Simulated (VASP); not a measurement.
# MoSe2 with AM05: from relaxation to properties, part 8 of 10

Aim: relax MoSe2 with AM05, compute its properties on that cell and hold them against experiment. The start is a cell from a database of measured crystal structures.

VASP 6.6.1, plane waves and PAW; the level of theory is named at each step.

So far, gap on the k-mesh (eV): step 2 (full relaxation (AM05)) 1.22; step 7 (zone-centre phonons (AM05)) 1.26; step 8 (response to an electric field (AM05)) 1.26; step 9 (independent-particle dielectric function (AM05)) 1.19; step 10 (core-level energies (AM05)) 1.26. The relaxed cell has a = 3.265, c = 13.769 Å (conventional setting).

The database entry behind the starting cell has ideal inner coordinates that were not refined, so it need not match the best structure at ambient conditions.

### 11. Band structure (AM05 + SOC)

This step: AM05, spin-orbit coupling; plane waves and PAW (Mo_sv, Se) (VASP 6.6.1).

The mesh alone shows little of the dispersion and can miss band extrema, so KPOINTS_OPT adds a path through the symmetry points after the self-consistent cycle. Spin-orbit coupling needs spinors and the noncollinear program, where each band holds one electron.

INCAR

```
SYSTEM = MoSe2
PREC = Accurate
ENCUT = 400
EDIFF = 1E-06
NELM = 100
ISMEAR = 0
SIGMA = 0.05
LREAL = .FALSE.
ALGO = Normal
GGA = AM
LNONCOLLINEAR = .TRUE.
MAGMOM = 0 0 0 0 0 0 0 0 0 0 0 0 0 0 0 0 0 0
NBANDS = 64
GGA_COMPAT = .FALSE.
LASPH = .TRUE.
LSORBIT = .TRUE.
LMAXMIX = 4
LORBIT = 11
LWAVE = .FALSE.
LCHARG = .FALSE.
KPAR = 4
```

POSCAR

```
MoSe2
1.0
    3.2649915246      0.0000000000      0.0000000000
   -1.6324957624      2.8275656034      0.0000000000
    0.0000000000      0.0000000000     13.7693062551
Mo Se
2 4
Direct
    0.3333333333      0.6666666667      0.2500000000
    0.6666666667      0.3333333333      0.7500000000
    0.3333333333      0.6666666667      0.6292567208
    0.6666666667      0.3333333333      0.1292567208
    0.3333333333      0.6666666667      0.8707432792
    0.6666666667      0.3333333333      0.3707432792
```

KPOINTS

```
Automatic mesh
0
Gamma
6 6 2
0 0 0
```

KPOINTS_OPT

```
Line mode
16
Line-mode
Reciprocal
  0.00000000   0.00000000   0.00000000 GAMMA
  0.50000000   0.00000000   0.00000000 M

  0.50000000   0.00000000   0.00000000 M
  0.33333333   0.33333333   0.00000000 K

  0.33333333   0.33333333   0.00000000 K
  0.00000000   0.00000000   0.00000000 GAMMA

  0.00000000   0.00000000   0.00000000 GAMMA
  0.00000000   0.00000000   0.50000000 A

  0.00000000   0.00000000   0.50000000 A
  0.50000000   0.00000000   0.50000000 L

  0.50000000   0.00000000   0.50000000 L
  0.33333333   0.33333333   0.50000000 H

  0.33333333   0.33333333   0.50000000 H
  0.00000000   0.00000000   0.50000000 A

  0.50000000   0.00000000   0.50000000 L
  0.50000000   0.00000000   0.00000000 M

  0.33333333   0.33333333   0.00000000 K
  0.33333333   0.33333333   0.50000000 H
```

The projector-augmented-wave data sets are Mo_sv and Se (PBE family, release 64).

Command:

```
$ mpirun -np 4 vasp_ncl
```

The log of the run:

```text
[... set-up lines as in an earlier step ...]
 entering main loop
       N       E                     dE             d eps       ncg     rms          rms(c)
DAV:   1     0.397067277082E+03    0.39707E+03   -0.25107E+04  2120   0.123E+03
DAV:   2    -0.182246309706E+02   -0.41529E+03   -0.40158E+03  2192   0.339E+02
DAV:   3    -0.432867877840E+02   -0.25062E+02   -0.24668E+02  2152   0.729E+01
DAV:   4    -0.440576551803E+02   -0.77087E+00   -0.76552E+00  2336   0.115E+01
DAV:   5    -0.440720068259E+02   -0.14352E-01   -0.14312E-01  2160   0.153E+00    0.274E+01
DAV:   6    -0.427039359492E+02    0.13681E+01   -0.12459E+01  1976   0.195E+01    0.766E+00
DAV:   7    -0.423689150420E+02    0.33502E+00   -0.71774E+00  2008   0.134E+01    0.695E+00
DAV:   8    -0.420120554805E+02    0.35686E+00   -0.12359E+00  2176   0.604E+00    0.183E+00
DAV:   9    -0.420128042693E+02   -0.74879E-03   -0.13074E-01  2184   0.173E+00    0.936E-01
DAV:  10    -0.420093303738E+02    0.34739E-02   -0.13590E-02  2120   0.743E-01    0.305E-01
DAV:  11    -0.420097001391E+02   -0.36977E-03   -0.35643E-03  2376   0.319E-01    0.951E-02
DAV:  12    -0.420097331214E+02   -0.32982E-04   -0.69480E-04  2192   0.151E-01    0.256E-02
DAV:  13    -0.420097623986E+02   -0.29277E-04   -0.58116E-05  2104   0.365E-02    0.164E-02
DAV:  14    -0.420097798504E+02   -0.17452E-04   -0.21080E-05  1840   0.188E-02    0.836E-03
DAV:  15    -0.420097852918E+02   -0.54413E-05   -0.52915E-06  1776   0.104E-02    0.265E-03
DAV:  16    -0.420097865743E+02   -0.12825E-05   -0.19334E-06  1576   0.639E-03    0.207E-03
DAV:  17    -0.420097866005E+02   -0.26188E-07   -0.22274E-07  1280   0.278E-03
   1 F= -.42009787E+02 E0= -.42009787E+02  d E =-.493386E-24  mag=    -0.0000    -0.0000    -0.0000
 Start KPOINTS_OPT (optional k-point list driver)
k-point batch [1-14\144]
       N       E                     dE             ncg
DAV:   1    -0.123034972150E+04   -0.94657E+04     2096
DAV:   2    -0.734916261546E+04   -0.61188E+04     2280
DAV:   3    -0.772728732517E+04   -0.37812E+03     2152
DAV:   4    -0.774114419356E+04   -0.13857E+02     2392
DAV:   5    -0.774141668403E+04   -0.27249E+00     2192
DAV:   6    -0.774142813679E+04   -0.11453E-01     2472
DAV:   7    -0.774142833960E+04   -0.20282E-03     2104
DAV:   8    -0.774142834756E+04   -0.79563E-05     2080
DAV:   9    -0.774142834783E+04   -0.27358E-06     1480
[...]
k-point batch [141-144\144]
       N       E                     dE             ncg
DAV:   1     0.176661333850E+05   -0.79710E+04      640
DAV:   2     0.161189756103E+05   -0.15472E+04      624
DAV:   3     0.160313859987E+05   -0.87590E+02      640
DAV:   4     0.160295434660E+05   -0.18425E+01      632
DAV:   5     0.160295038262E+05   -0.39640E-01      608
DAV:   6     0.160295021227E+05   -0.17035E-02      648
DAV:   7     0.160295020788E+05   -0.43931E-04      608
DAV:   8     0.160295020783E+05   -0.52386E-06      480
```

Run time: 8.4 min. Hardware: 4 MPI ranks of Intel Xeon Platinum 8375C at 2.90GHz (Ice Lake), shared host; peak memory 2.3 GiB; 33 min of CPU time.

From OUTCAR (step 11):

```text
   k-points           NKPTS =     14   k-points in BZ     NKDIM =     14   number of bands    NBANDS=     64

   NELECT =      52.0000    total number of electrons

 E-fermi :   5.9209

 k-point     1 :       0.0000    0.0000    0.0000
  band No.  band energies     occupation
    ...
     48       4.4328      1.00000
     49       4.7382      1.00000
     50       4.7382      1.00000
     51       5.5741      1.00000
     52       5.5741      1.00000
     53       8.2722      0.00000
     54       8.2722      0.00000
     55       8.3000      0.00000
     56       8.3000      0.00000
     57       8.5396      0.00000
    ...

  Total       -0.0286903     -0.0286903      0.0670297      0.0000000     -0.0000000      0.0000000
  in kB       -0.3616087     -0.3616087      0.8448333      0.0000000     -0.0000000      0.0000000
  external PRESSURE =       0.0405386 kB  Pullay stress =       0.0000000 kB

 POSITION                                       TOTAL-FORCE (eV/Angst)
 -----------------------------------------------------------------------------------
     -0.00000      1.88504      3.44233         0.000000      0.000000      0.000000
      1.63250      0.94252     10.32698        -0.000000     -0.000000      0.000000
     -0.00000      1.88504      8.66443        -0.000000      0.000000     -0.006244
      1.63250      0.94252      1.77978        -0.000000     -0.000000     -0.006244
     -0.00000      1.88504     11.98953        -0.000000     -0.000000      0.006244
      1.63250      0.94252      5.10488        -0.000000     -0.000000      0.006244
 -----------------------------------------------------------------------------------
    total drift:                               -0.000000      0.000000     -0.000000

  FREE ENERGIE OF THE ION-ELECTRON SYSTEM (eV)
  ---------------------------------------------------
  free  energy   TOTEN  =       -42.0097866005 eV

  energy  without entropy=      -42.0097866005  energy(sigma->0) =      -42.00978660

 Spin-Orbit-Coupling matrix elements
 Ion:    1  E_soc:     -0.1969714
 Ion:    2  E_soc:     -0.1969714
 Ion:    3  E_soc:     -0.0405918
 Ion:    4  E_soc:     -0.0405918
 Ion:    5  E_soc:     -0.0405918
 Ion:    6  E_soc:     -0.0405918

 magnetization (x)
# of ion       s       p       d       tot
------------------------------------------
    1       -0.000   0.000  -0.000  -0.000
    2       -0.000   0.000  -0.000  -0.000
    3        0.000   0.000  -0.000   0.000
    4       -0.000   0.000   0.000   0.000
    5       -0.000  -0.000   0.000  -0.000
    6        0.000   0.000  -0.000   0.000
--------------------------------------------------
tot         -0.000   0.000  -0.000   0.000

 magnetization (y)
# of ion       s       p       d       tot
------------------------------------------
    1       -0.000   0.000  -0.000  -0.000
    2        0.000   0.000  -0.000  -0.000
    3        0.000   0.000   0.000   0.000
    4        0.000   0.000   0.000   0.000
    5        0.000   0.000   0.000   0.000
    6        0.000  -0.000   0.000  -0.000
--------------------------------------------------
tot         -0.000   0.000   0.000   0.000

 magnetization (z)
# of ion       s       p       d       tot
------------------------------------------
    1        0.000   0.000   0.000   0.000
    2        0.000   0.000   0.000   0.000
    3        0.000   0.000   0.000   0.000
    4        0.000   0.000   0.000   0.000
    5        0.000   0.000   0.000   0.000
    6        0.000   0.000   0.000   0.000
--------------------------------------------------
tot          0.000   0.000   0.000   0.000

[... 7 parts as in an earlier step ...]

[... 9 further parts left out ...]
```

LASPH is switched on together with spin-orbit coupling, so the change from the scalar run holds both.

This step gave:

```
SCF cycles                        : 17
bands                             : 64
irreducible k-points              : 14
free energy (TOTEN)               : -42.01 eV
Fermi energy                      : 5.921 eV
pressure                          : 0.004054 GPa
least gap on mesh and path        : 1.160 eV
least direct gap on mesh and path : 1.468 eV
conduction bottom at k            : 0.1778, 0.1778, 0
least direct gap at k             : 0.3333, 0.3333, 0
```

On-site spin-orbit energy by atom:

```csv
atom,on-site spin-orbit energy (eV)
Mo1,-0.197
Mo2,-0.197
Se3,-0.041
Se4,-0.041
Se5,-0.041
Se6,-0.041
```

Electronic bands along the path, in eV, zero at the valence-band top; v1 is the highest filled band, c1 the lowest empty one:

```csv
point,v4,v3,v2,v1,c1,c2,c3,c4
Γ,-0.84,-0.84,0.00,0.00,2.70,2.70,2.73,2.73
0.53 of the way,-1.12,-1.12,-1.01,-1.01,1.45,1.45,2.08,2.08
M,-0.76,-0.76,-0.67,-0.67,1.87,1.87,1.89,1.89
0.47 of the way,-0.51,-0.51,-0.32,-0.32,1.77,1.77,1.88,1.88
K,-0.25,-0.25,-0.04,-0.04,1.43,1.43,1.45,1.45
0.47 of the way,-0.90,-0.90,-0.79,-0.79,1.16,1.16,1.82,1.82
Γ,-0.84,-0.84,0.00,0.00,2.70,2.70,2.73,2.73
0.53 of the way,-0.49,-0.49,-0.06,-0.06,2.70,2.70,2.72,2.72
A,-0.22,-0.22,-0.22,-0.22,2.71,2.71,2.71,2.71
0.53 of the way,-1.03,-1.03,-1.03,-1.03,1.72,1.72,1.72,1.72
L,-0.71,-0.71,-0.71,-0.71,1.88,1.88,1.88,1.88
0.53 of the way,-0.46,-0.46,-0.31,-0.31,1.77,1.77,1.79,1.79
H,-0.24,-0.24,-0.06,-0.06,1.43,1.43,1.45,1.45
0.53 of the way,-0.90,-0.90,-0.82,-0.82,1.50,1.50,1.50,1.50
A,-0.22,-0.22,-0.22,-0.22,2.71,2.71,2.71,2.71
jump to L,-0.71,-0.71,-0.71,-0.71,1.88,1.88,1.88,1.88
0.53 of the way,-0.75,-0.75,-0.68,-0.68,1.87,1.87,1.89,1.89
M,-0.76,-0.76,-0.67,-0.67,1.87,1.87,1.89,1.89
jump to K,-0.25,-0.25,-0.04,-0.04,1.43,1.43,1.45,1.45
0.53 of the way,-0.24,-0.24,-0.05,-0.05,1.43,1.43,1.45,1.45
H,-0.24,-0.24,-0.06,-0.06,1.43,1.43,1.45,1.45
```

Of the projections kept (Mo, Se), the largest for each band there; the rest of the weight can lie on other orbitals:

```csv
point,v4,v3,v2,v1,c1,c2,c3,c4
Γ,Mo 0.83,Mo 0.83,Mo 0.76,Mo 0.76,Se 0.60,Se 0.60,Se 0.61,Se 0.61
M,Se 0.78,Se 0.78,Se 0.81,Se 0.81,Mo 0.96,Mo 0.96,Mo 0.95,Mo 0.95
K,Mo 0.85,Mo 0.85,Mo 0.84,Mo 0.84,Mo 0.92,Mo 0.92,Mo 0.92,Mo 0.92
Γ,Mo 0.83,Mo 0.83,Mo 0.76,Mo 0.76,Se 0.60,Se 0.60,Se 0.61,Se 0.61
A,Mo 0.71,Mo 0.71,Mo 0.71,Mo 0.71,Se 0.60,Se 0.60,Se 0.60,Se 0.60
L,Se 0.80,Se 0.80,Se 0.80,Se 0.80,Mo 0.95,Mo 0.95,Mo 0.95,Mo 0.95
```

The gap moves by -0.01 eV against AM05, which ran on another mesh.

### 12. Starting orbitals for the hybrid

This step: AM05; plane waves and PAW (Mo_sv, Se) (VASP 6.6.1).

A hybrid converges badly from random orbitals, so a cheap semilocal run writes a WAVECAR on the same mesh first.

INCAR

```
SYSTEM = MoSe2
PREC = Accurate
ENCUT = 400
EDIFF = 1E-05
NELM = 100
ISMEAR = 0
SIGMA = 0.05
LREAL = .FALSE.
ALGO = Normal
GGA = AM
NBANDS = 32
LORBIT = 11
LWAVE = .TRUE.
LCHARG = .FALSE.
KPAR = 2
NCORE = 2
```

POSCAR is that of step 11.

KPOINTS

```
Automatic mesh
0
Gamma
5 5 1
0 0 0
```

Command:

```
$ mpirun -np 4 vasp_std
```

The log of the run:

```text
[banner, memory and clock lines left out]
running    4 mpi-ranks, on    1 nodes
 distrk:  each k-point on    2 cores,    2 groups
 distr:  one band on    2 cores,    1 groups

 POSCAR found type information on POSCAR MoSe
 POSCAR found :  2 types and       6 ions
 [... a notice as in an earlier step ...]

 LDA part: xc-table for (Slater+PW92), standard interpolation
 POSCAR, INCAR and KPOINTS ok, starting setup
 FFT: planning ... GRIDC
 FFT: planning ... GRID_SOFT
 FFT: planning ... GRID
 WAVECAR not read
 entering main loop
       N       E                     dE             d eps       ncg     rms          rms(c)
DAV:   1     0.367297445093E+03    0.36730E+03   -0.25553E+04   376   0.123E+03
DAV:   2    -0.244852410379E+02   -0.39178E+03   -0.38175E+03   424   0.336E+02
DAV:   3    -0.434412705996E+02   -0.18956E+02   -0.18810E+02   408   0.651E+01
DAV:   4    -0.437782309304E+02   -0.33696E+00   -0.33570E+00   384   0.870E+00
DAV:   5    -0.437875766811E+02   -0.93458E-02   -0.93379E-02   408   0.128E+00    0.271E+01
DAV:   6    -0.424059225831E+02    0.13817E+01   -0.12859E+01   360   0.194E+01    0.749E+00
DAV:   7    -0.420792660152E+02    0.32666E+00   -0.87487E+00   360   0.133E+01    0.695E+00
DAV:   8    -0.417024991655E+02    0.37677E+00   -0.14490E+00   376   0.624E+00    0.172E+00
DAV:   9    -0.417040287479E+02   -0.15296E-02   -0.12433E-01   408   0.168E+00    0.101E+00
DAV:  10    -0.417002694169E+02    0.37593E-02   -0.25058E-02   376   0.957E-01    0.127E-01
DAV:  11    -0.417006084704E+02   -0.33905E-03   -0.10731E-03   424   0.163E-01    0.492E-02
DAV:  12    -0.417006957438E+02   -0.87273E-04   -0.37735E-04   400   0.108E-01    0.310E-02
DAV:  13    -0.417007379027E+02   -0.42159E-04   -0.80573E-05   312   0.383E-02    0.155E-02
DAV:  14    -0.417007457611E+02   -0.78584E-05   -0.21179E-05   328   0.216E-02
   1 F= -.41700746E+02 E0= -.41700746E+02  d E =-.856026E-11
 writing wavefunctions
```

Wall time 12 s (4 MPI ranks); peak memory 0.6 GiB; 39 s of CPU time.

From OUTCAR (step 12):

```text
   k-points           NKPTS =      5   k-points in BZ     NKDIM =      5   number of bands    NBANDS=     32

   NELECT =      52.0000    total number of electrons

 E-fermi :   5.7767

 k-point     1 :       0.0000    0.0000    0.0000
  band No.  band energies     occupation
    ...
     22       4.3142      2.00000
     23       4.3142      2.00000
     24       4.4347      2.00000
     25       4.7111      2.00000
     26       5.5605      2.00000
     27       8.4068      0.00000
     28       8.4068      0.00000
     29       8.4353      0.00000
     30       8.4353      0.00000
     31       8.6463      0.00000
    ...

  Total       -0.0050169     -0.0050169      0.2178964      0.0000000      0.0000000      0.0000000
  in kB       -0.0632327     -0.0632327      2.7463369      0.0000000      0.0000000      0.0000000
  external PRESSURE =       0.8732905 kB  Pullay stress =       0.0000000 kB

 POSITION                                       TOTAL-FORCE (eV/Angst)
 -----------------------------------------------------------------------------------
     -0.00000      1.88504      3.44233        -0.000000      0.000000      0.000000
      1.63250      0.94252     10.32698         0.000000     -0.000000      0.000000
     -0.00000      1.88504      8.66443        -0.000000      0.000000      0.005918
      1.63250      0.94252      1.77978         0.000000     -0.000000      0.005918
     -0.00000      1.88504     11.98953        -0.000000      0.000000     -0.005918
      1.63250      0.94252      5.10488         0.000000      0.000000     -0.005918
 -----------------------------------------------------------------------------------
    total drift:                               -0.000000      0.000000     -0.000000

  FREE ENERGIE OF THE ION-ELECTRON SYSTEM (eV)
  ---------------------------------------------------
  free  energy   TOTEN  =       -41.7007457611 eV

  energy  without entropy=      -41.7007457611  energy(sigma->0) =      -41.70074576

[... 7 parts as in an earlier step ...]

[... 8 further parts left out ...]
```

A gap read on the k-mesh alone can miss the band edges.

This step gave:

```
SCF cycles                     : 14
bands                          : 32
irreducible k-points           : 5
free energy (TOTEN)            : -41.70 eV
Fermi energy                   : 5.777 eV
pressure                       : 0.08733 GPa
conduction bottom at k         : 0.2, 0.2, 0
least direct gap at k          : 0.2, 0.2, 0
gap on the k-mesh              : 1.203 eV
least direct gap on the k-mesh : 1.965 eV
```

[end of part 8 of 10]

[Lines on the potential files, build, host, timing and source positions are cut from VASP's logs without a mark.]

[Logs are printed without paths, hosts, clocks, repeated set-up lines and the standing remarks that a program may print on its own settings, such as how far it seeks lower states.]

[Hosts, paths, dates, database ids (printed as entryN), source tags and the programs' standing remarks are cut or masked in the printed files.]

[In band tables of VASP the shares of atoms and orbitals are scaled to a sum of 1 inside the atoms' spheres.]
